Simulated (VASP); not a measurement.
# BaTiO3 (P4mm) in VASP: notebook

Aim: see how the results for BaTiO3 move with the level of theory and the settings. Levels: PBE, r2SCAN. Tasks: G0W0 quasiparticle levels, phonons.

Everything below comes from runs of VASP 6.6.1. Logs are shortened: lines on timing, memory, paths and dates and some standing lists are left out, and cuts for length are marked.

### Step 1. The crystal as given

Symmetry: P4mm, No. 99, tetragonal system. The conventional cell has a = 3.967 Å, b = 3.967 Å, c = 4.066 Å, α = 90.00°, β = 90.00°, γ = 90.00°. Ba (site symmetry 4mm) is surrounded by 12 O at 2.79 to 2.89 Å. Around Ti (site symmetry 4mm) lie 5 O at 1.84 to 1.99 Å. O (site symmetry 4mm) is surrounded by 1 Ti at 1.84 Å. O (site symmetry 2mm) is surrounded by 2 Ti at 1.99 Å.

### Step 2. G0W0 quasiparticle levels, PBE

Input file POSCAR:

```
BaTiO3                                  
1.0
    3.9671433931      0.0000000000      0.0000000000
    0.0000000000      3.9671433931      0.0000000000
    0.0000000000      0.0000000000      4.0656695141
  Ba              Ti              O             
     1     1     3
Direct
     0.0000000000000000    1.0000000000000000    0.9986017954936577
     0.5000000000000000    0.5000000000000000    0.4819255835919415
     0.5000000000000000    0.5000000000000000    0.0291004934666255
     0.5000000000000000    1.0000000000000000    0.5166860637238945
     0.0000000000000000    0.5000000000000000    0.5166860637238945
```

Input file INCAR.step1:

```
PREC = Accurate ; ENCUT = 500
EDIFF = 1E-8 ; ISMEAR = 0
SIGMA = 0.01 ; LREAL = False
LASPH = True ; NELM = 80
ALGO = Normal ; LWAVE = True
LCHARG = False ; GGA = PE
KPAR = 4
```

Input file INCAR.step2:

```
PREC = Accurate ; ENCUT = 500
EDIFF = 1E-8 ; ISMEAR = 0
SIGMA = 0.01 ; LREAL = False
LASPH = True ; NELM = 1
ALGO = Exact ; LWAVE = True
LCHARG = False ; GGA = PE
KPAR = 4 ; NBANDS = 261
LOPTICS = True ; ISTART = 1
```

Input file INCAR.step3:

```
PREC = Accurate ; ENCUT = 500
EDIFF = 1E-8 ; ISMEAR = 0
SIGMA = 0.01 ; LREAL = False
LASPH = True ; ALGO = EVGW0
LWAVE = False ; LCHARG = False
GGA = PE ; KPAR = 4
NELMGW = 1 ; NBANDS = 261
ENCUTGW = 150 ; NOMEGA = 48
PRECFOCK = Fast ; ISTART = 1
NBANDSGW = 28
```

Input file KPOINTS:

```
regular mesh
0
Gamma
  4 4 4
```

Potentials or basis: VASP PAW PBE potentials, release 64 (Ba_sv_GW, Ti_sv_GW, O_GW).

The run is started by

```sh
$ cat potpaw_PBE.64/Ba_sv_GW/POTCAR potpaw_PBE.64/Ti_sv_GW/POTCAR potpaw_PBE.64/O_GW/POTCAR > POTCAR
$ cp INCAR.step1 INCAR
$ mpirun -np 4 vasp_std > vasp.out
$ cp INCAR.step2 INCAR
$ mpirun -np 4 vasp_std > vasp.out
$ cp INCAR.step3 INCAR
$ mpirun -np 4 vasp_std > vasp.out
```

OUTCAR:

```text
PREC = Accurate
   ENCUT = 500
   EDIFF = 1E-8
   ISMEAR = 0
   LREAL = False
   LASPH = True
   GGA = PE
   NELMGW = 1
   ENCUTGW = 150
   PRECFOCK = Fast
   ISTART = 1

 ion  position               nearest neighbor table
   1  0.000  0.000  0.999-
   2  0.500  0.500  0.482-   3 1.84   4 1.99   5 1.99   4 1.99   5 1.99   3 2.22
   3  0.500  0.500  0.029-   2 1.84   2 2.22
   4  0.500  0.000  0.517-   2 1.99   2 1.99
   5  0.000  0.500  0.517-   2 1.99   2 1.99

  LATTYP: Found a simple tetragonal cell.
 ALAT       =     3.9671433931
 C/A-ratio  =     1.0248355331

  Lattice vectors:

 A1 = (   3.9671433931,   0.0000000000,   0.0000000000)
 A2 = (   0.0000000000,   3.9671433931,   0.0000000000)
 A3 = (   0.0000000000,   0.0000000000,   4.0656695141)

Analysis of symmetry for initial positions (statically):
=====================================================================
 Subroutine PRICEL returns:
 Original cell was already a primitive cell.

 Routine SETGRP: Setting up the symmetry group for a
 simple tetragonal supercell.

 Subroutine GETGRP returns: Found  8 space group operations
 (whereof  8 operations were pure point group operations)
 out of a pool of 16 trial point group operations.

The static configuration has the point symmetry C_4v.

Analysis of symmetry for dynamics (positions and initial velocities):
=====================================================================
 Subroutine PRICEL returns:
 Original cell was already a primitive cell.

 Routine SETGRP: Setting up the symmetry group for a
 simple tetragonal supercell.

 Subroutine GETGRP returns: Found  8 space group operations
 (whereof  8 operations were pure point group operations)
 out of a pool of 16 trial point group operations.

The dynamic configuration has the point symmetry C_4v.

 Subroutine INISYM returns: Found  8 space group operations
 (whereof  8 operations are pure point group operations),
 and found     1 'primitive' translations

----------------------------------------------------------------------------------------

                                     Primitive cell

  volume of cell :      63.9864

  direct lattice vectors                    reciprocal lattice vectors
     3.967143393  0.000000000  0.000000000     0.252070546  0.000000000  0.000000000
     0.000000000  3.967143393  0.000000000     0.000000000  0.252070546  0.000000000
     0.000000000  0.000000000  4.065669514     0.000000000  0.000000000  0.245961950

  length of vectors
     3.967143393  3.967143393  4.065669514     0.252070546  0.252070546  0.245961950

  position of ions in fractional coordinates (direct lattice)
     0.000000000  0.000000000  0.998601795
     0.500000000  0.500000000  0.481925584
     0.500000000  0.500000000  0.029100493
     0.500000000  0.000000000  0.516686064
     0.000000000  0.500000000  0.516686064

  ion indices of the primitive-cell ions
   primitive index   ion index
                 1           1
                 2           2
                 3           3
                 4           4
                 5           5

----------------------------------------------------------------------------------------

 KPOINTS: regular mesh

Automatic generation of k-mesh.
 Grid dimensions read from file:
 generate k-points for:    4    4    4

 Generating k-lattice:

  Cartesian coordinates                     Fractional coordinates (reciprocal lattice)
     0.063017636  0.000000000  0.000000000     0.250000000  0.000000000  0.000000000
     0.000000000  0.063017636  0.000000000     0.000000000  0.250000000  0.000000000
     0.000000000  0.000000000  0.061490487     0.000000000  0.000000000  0.250000000

  Length of vectors
     0.063017636  0.063017636  0.061490487

  Shift w.r.t. Gamma in fractional coordinates (k-lattice)
     0.000000000  0.000000000  0.000000000

 Subroutine IBZKPT returns following result:
 ===========================================

 Found     18 irreducible k-points:

 Following reciprocal coordinates:
            Coordinates               Weight
  0.000000  0.000000  0.000000      1.000000
  0.250000  0.000000  0.000000      4.000000
  0.500000  0.000000  0.000000      2.000000
  0.250000  0.250000  0.000000      4.000000
  0.500000  0.250000  0.000000      4.000000
  0.500000  0.500000  0.000000      1.000000
[... 10 lines left out ...]
  0.500000  0.250000  0.500000      4.000000
  0.500000  0.500000  0.500000      1.000000
   k-points           NKPTS =     18   k-points in BZ     NKDIM =     64   number of bands    NBANDS=    261
   number of dos      NEDOS =    301   number of ions     NIONS =      5
   total plane-waves  NPLWV =  27000
   dimension x,y,z NGX =    30 NGY =   30 NGZ =   30
   dimension x,y,z NGXF=    60 NGYF=   60 NGZF=   60
   ions per type =               1   1   3
   NGX,Y,Z   is equivalent  to a cutoff of  12.57, 12.57, 12.27 a.u.
   NGXF,Y,Z  is equivalent  to a cutoff of  25.14, 25.14, 24.53 a.u.
 SYSTEM =  unknown system
   PREC   = accura    normal or accurate (medium, high low for compatibility)
   ISTART =      1    job   : 0-new  1-cont  2-samecut
   ICHARG =      0    charge: 1-file 2-atom 10-const
   ISPIN  =      1    spin polarized calculation?
   LNONCOLLINEAR =      F non collinear calculations
   LSORBIT =      F    spin-orbit coupling
   LASPH  =      T    aspherical Exc in radial PAW
   ENCUT  =  500.0 eV  36.75 Ry    6.06 a.u.   7.23  7.23  7.41*2*pi/ulx,y,z
   NELM   =     60;   NELMIN=  2; NELMDL=  0     # of ELM steps
   EDIFF  = 0.1E-07   stopping-criterion for ELM
   LREAL  =      F    real-space projection
   EDIFFG = 0.1E-06   stopping-criterion for IOM
   NSW    =      0    number of steps for IOM
   IBRION =     -1    ionic relax: 0-MD 1-quasi-New 2-CG
   NFREE  =      0    steps in history (QN), initial steepest desc. (CG)
   ISIF   =      0    stress and relaxation
   ISYM   =      3    0-nonsym 1-usesym 2-fastsym
   POTIM  = 0.5000    time-step for ionic-motion
   TEBEG  =    0.0;   TEEND  =   0.0 temperature during run
   PSTRESS=    0.0 pullay stress
   NELECT =      40.0000    total number of electrons
   NUPDOWN=      -1.0000    fix difference up-down
   EMIN   =  10.00;   EMAX   =-10.00  energy-range for DOS
   EFERMI =   0.00;   METHOD = LEGACY
   ISMEAR =     0;   SIGMA  =   0.01  broadening in eV -4-tet -1-fermi 0-gaus
   EFERMI_NEDOS =   21; number of points for ismear=-14 and -15
   IALGO  =     38    algorithm
   IMIX   =      4    mixing-type and parameters
     AMIX     =   0.40;   BMIX     =  1.00
     AMIX_MAG =   1.60;   BMIX_MAG =  1.00
  volume/ion in A,a.u.               =      12.80        86.36
  Fermi-wavevector in a.u.,A,eV,Ry     =   1.399799  2.645236 26.659745  1.959436
  Thomas-Fermi vector in A             =   2.522822
   LORBIT       =      0    0 simple, 1 ext, 2 COOP (PROOUT), +10 PAW based schemes
   GGA     = PE    functional components
   LHFCALC =     T    Hartree Fock is set to
   PRECFOCK=fast      Normal, Fast or Accurate (Low or Medium for compatibility)
   ENCUT4O =  -1.0   cutoff for four orbital integrals eV
   NKREDX  =     1    reduce k-point grid by
   NKREDY  =     1    reduce k-point grid by
   NKREDZ  =     1    reduce k-point grid by
   AEXX    =    1.0000 exact exchange contribution
   HFSCREEN=    0.0000 screening length (either q_TF or 0.3 A-1)
   HFSCREENC=   0.0000 screening length for correlation (either q_TF or 0.3 A-1)
   ENCUTFOCK=  -1.0 apply spherical cutoff to Coloumb kernel
   IVDW    =     0    specifies the selected vdW correction
   LEPSILON=     F    determine dielectric tensor
   LRPA    =     F    only Hartree local field effects (RPA)
   LRPAFORCE           =     F    calculate RPA forces
   ENCUTGW             = 150.0    cutoff for response function in eV
   ENCUTGWSOFT         = 120.0    soft cutoff for Coulomb kernel in GW response function in eV
   ENCUTLF             =  -1.0    cutoff for local field effects
   NELMGW              =     1    number of iterations in solving QP/BSE equation
   NELMHF              =     1    number of iterations in the inner HF iteration
   NKREDLFX            =     1    NKREDLFY  =   1   NKREDLFZ  =   1
 non-spin polarized calculation
 Gauss-broadening in eV      SIGMA  =   0.01
  energy-cutoff  :      500.00
  volume of cell :       63.99
 maximum number of plane-waves:      1639
 NGX is ok and might be reduce to    30
  NGX = 16; NGY = 16; NGZ = 16
   NGX = 15   NGY = 15   NGZ = 15
 maximum number of plane-waves:       280

 QP shifts <psi_nk| G(iteration)W_0 |psi_nk>: iteration 1
 for sc-GW calculations column KS-energies equals QP-energies in previous step
 and V_xc(KS)=  KS-energies - (<T + V_ion + V_H > + <T+V_H+V_ion>^1  + <V_x>^1)

 k-point   1 :       0.0000    0.0000    0.0000
  band No.  KS-energies  QP-energies   sigma(KS)   V_xc(KS)     V^pw_x(r,r')   Z            occupation Imag(sigma)

      1     -50.9333     -51.9599     -26.7180     -24.9709     -41.6879       0.5876       2.0000       1.8338
      2     -27.2335     -28.1291     -25.4798     -24.1088     -34.6468       0.6533       2.0000       1.1122
      3     -27.1606     -28.0273     -25.4587     -24.1232     -34.6102       0.6490       2.0000       1.0397
      4     -27.1606     -28.0273     -25.4587     -24.1232     -34.6102       0.6490       2.0000       1.0397
      5     -19.2409     -20.4551     -16.8725     -15.1300     -24.5641       0.6968       2.0000       1.7061
      6     -11.4306     -12.7460     -21.2233     -19.2459     -30.6434       0.6652       2.0000       1.4794
[... 20 lines left out ...]
     27      10.7289      11.2560      -9.4765     -10.1149      -5.2505       0.8257       0.0000      -0.2303
     28      12.8677      13.5715     -11.0133     -11.8765      -6.5013       0.8153       0.0000      -0.2603

 k-point   2 :       0.2500    0.0000    0.0000
  band No.  KS-energies  QP-energies   sigma(KS)   V_xc(KS)     V^pw_x(r,r')   Z            occupation Imag(sigma)

      1     -50.9327     -51.9596     -26.7148     -24.9716     -41.6884       0.5891       2.0000       1.8344
      2     -27.2321     -28.1282     -25.4802     -24.1108     -34.6457       0.6544       2.0000       1.1108
      3     -27.1899     -28.0339     -25.3951     -24.0802     -34.5939       0.6419       2.0000       1.0553
      4     -27.1596     -28.0263     -25.4585     -24.1252     -34.6078       0.6501       2.0000       1.0379
      5     -19.1766     -20.3874     -16.9009     -15.1641     -24.5401       0.6972       2.0000       1.6762
      6     -11.5107     -12.8481     -21.0645     -19.0538     -30.4330       0.6652       2.0000       1.4869
[... 20 lines left out ...]
     27      11.7511      12.4346     -10.3101     -11.1490      -6.0246       0.8147       0.0000      -0.2509
     28      13.9030      14.7899     -10.7753     -11.8789      -5.8699       0.8036       0.0000      -0.3340

 k-point   3 :       0.5000    0.0000    0.0000
  band No.  KS-energies  QP-energies   sigma(KS)   V_xc(KS)     V^pw_x(r,r')   Z            occupation Imag(sigma)

      1     -50.9322     -51.9606     -26.7117     -24.9723     -41.6889       0.5913       2.0000       1.8350
      2     -27.2307     -28.1278     -25.4808     -24.1129     -34.6445       0.6559       2.0000       1.1094
      3     -27.2190     -28.0438     -25.3323     -24.0381     -34.5786       0.6373       2.0000       1.0707
      4     -27.1585     -28.0259     -25.4583     -24.1272     -34.6056       0.6516       2.0000       1.0362
      5     -19.1104     -20.3181     -16.9301     -15.1995     -24.5141       0.6979       2.0000       1.6449
      6     -11.6756     -13.0223     -20.8039     -18.7760     -30.1665       0.6641       2.0000       1.5088
[... 20 lines left out ...]
     27      13.1982      14.0141     -10.9484     -11.9587      -6.4676       0.8076       0.0000      -0.2857
     28      13.7478      14.5795     -10.2181     -11.2412      -5.5579       0.8129       0.0000      -0.2807

 k-point   4 :       0.2500    0.2500    0.0000
  band No.  KS-energies  QP-energies   sigma(KS)   V_xc(KS)     V^pw_x(r,r')   Z            occupation Imag(sigma)

      1     -50.9321     -51.9622     -26.7116     -24.9723     -41.6889       0.5922       2.0000       1.8349
      2     -27.2308     -28.1270     -25.4803     -24.1127     -34.6442       0.6553       2.0000       1.1094
      3     -27.1884     -28.0332     -25.3960     -24.0836     -34.5928       0.6437       2.0000       1.0529
      4     -27.1884     -28.0332     -25.3960     -24.0836     -34.5928       0.6437       2.0000       1.0529
      5     -19.1237     -20.3333     -16.9219     -15.1894     -24.5221       0.6982       2.0000       1.6549
      6     -11.4157     -12.7814     -21.1852     -19.1467     -30.4947       0.6700       2.0000       1.4742
[... 404 lines left out ...]
     27      13.6651      14.6210     -11.6159     -12.8135      -6.7323       0.7983       0.0000      -0.3314
     28      13.7507      14.7896     -11.9854     -13.2898      -7.3099       0.7965       0.0000      -0.3241

 k-point  17 :       0.5000    0.2500    0.5000
  band No.  KS-energies  QP-energies   sigma(KS)   V_xc(KS)     V^pw_x(r,r')   Z            occupation Imag(sigma)

      1     -50.9308     -51.9698     -26.7047     -24.9739     -41.6903       0.6003       2.0000       1.8363
      2     -27.2722     -28.1328     -25.3852     -24.0523     -34.6150       0.6457       2.0000       1.1311
      3     -27.2144     -28.0383     -25.3364     -24.0493     -34.5785       0.6401       2.0000       1.0641
      4     -27.1850     -28.0321     -25.3965     -24.0907     -34.5892       0.6487       2.0000       1.0481
      5     -19.0078     -20.2145     -16.9659     -15.2483     -24.4956       0.7026       2.0000       1.6183
      6     -10.7914     -12.1415     -21.8184     -19.8037     -31.1143       0.6701       2.0000       1.4229
[... 20 lines left out ...]
     27      13.5284      14.4563     -11.4536     -12.6070      -6.8009       0.8044       0.0000      -0.3063
     28      13.9230      15.1039     -14.3239     -15.8668      -8.8741       0.7654       0.0000      -0.4433

 k-point  18 :       0.5000    0.5000    0.5000
  band No.  KS-energies  QP-energies   sigma(KS)   V_xc(KS)     V^pw_x(r,r')   Z            occupation Imag(sigma)

      1     -50.9303     -51.9684     -26.7015     -24.9746     -41.6907       0.6012       2.0000       1.8369
      2     -27.2708     -28.1304     -25.3858     -24.0551     -34.6137       0.6460       2.0000       1.1294
      3     -27.2131     -28.0361     -25.3363     -24.0522     -34.5766       0.6410       2.0000       1.0622
      4     -27.2131     -28.0361     -25.3363     -24.0522     -34.5766       0.6410       2.0000       1.0622
      5     -18.9704     -20.1737     -16.9852     -15.2758     -24.5022       0.7039       2.0000       1.6118
      6     -10.6574     -12.0840     -22.2023     -20.1199     -31.3321       0.6850       2.0000       1.3821
[... 20 lines left out ...]
     27      13.3603      14.9390     -21.1423     -23.4402     -14.1261       0.6870       0.0000      -0.6883
     28      13.4974      14.9747     -18.9131     -20.9940     -12.3233       0.7099       0.0000      -0.6178
```

Wall time 9.4 min (4 MPI ranks of AMD EPYC 9R45 (Zen 5), shared host); peak memory 1.3 GiB.

What came out:

```
Band gap on the k mesh, mean-field level : 1.86 eV, indirect (least direct gap 2.26 eV)
Quasiparticle gap                        : 3.56 eV
Least direct quasiparticle gap           : 3.95 eV
```

Mean-field levels at points of the mesh, in eV from the valence-band top:
```csv
k point,band 16,band 17,band 18,band 19,band 20,band 21,band 22,band 23,band 24
"(0.00, 0.00, 0.00)",-1.46,-1.27,-0.51,-0.40,-0.40,1.86,2.25,2.25,4.21
"(0.50, 0.00, 0.00)",-1.96,-1.91,-1.71,-1.19,-1.01,2.34,3.60,3.67,4.22
"(0.50, 0.50, 0.00)",-2.85,-1.84,-1.01,-1.01,-0.04,3.70,3.70,4.08,4.62
"(0.00, 0.00, 0.50)",-2.03,-1.98,-1.97,-0.69,-0.69,1.98,3.60,3.60,4.16
"(0.50, 0.00, 0.50)",-2.68,-1.76,-0.98,-0.94,-0.28,3.63,3.64,3.99,5.01
"(0.50, 0.50, 0.50)",-2.45,-2.45,-0.24,-0.24,0.00,4.23,4.23,4.29,6.56
```

Caveat: screening cutoff and mesh are small and nothing is extrapolated, so the quasiparticle values aren't converged; spin-orbit coupling is left out, which moves the levels of the heavy elements. A k mesh can miss the band edges.

[end of part 1 of 2]

Follow-up:

There is a warning in the output of one of the VASP runs behind these results (BaTiO3, GW on PBE, 4×4×4 mesh):

```
Automatic setting of frequency mesh for GW failed. Frequency mesh
properly not suitable for determining QP energies. Consider
increasing number of kpoints.
```

The frequency grid, with NOMEGA = 48 and OMEGAMAX left to VASP, is too coarse for a Kohn–Sham gap of 1.86 eV. The warning speaks of k-points, but it appears when OMEGAMAX/NOMEGA is more than about half the Kohn–Sham gap, and a denser frequency grid ends it on the same k mesh.

The run was repeated with these lines in the INCAR, and nothing else changed:

```
NOMEGA = 96
OMEGAMAX = 30
```

The warning no longer appears. A third run, with NOMEGA = 192, tests whether that is enough.

|  | first run | second run | third run |
| --- | --- | --- | --- |
| quasiparticle gap (eV) | 3.56 | 3.38 | 3.35 |
| least direct quasiparticle gap (eV) | 3.95 | 3.77 | 3.75 |

The coarse grid made the gap 0.18 eV wider than the second run's. Refining further moves it by only 0.03 eV, so about 3.35 eV is the value to keep from these settings. The k mesh, the bands and the response cutoff are unchanged, so this says nothing about their convergence.

All runs used VASP 6.6.1, the later ones in a build with local bug fixes that don't change this comparison. The second took 33 min on one core of an Intel Xeon 6975P-C, on a shared host.
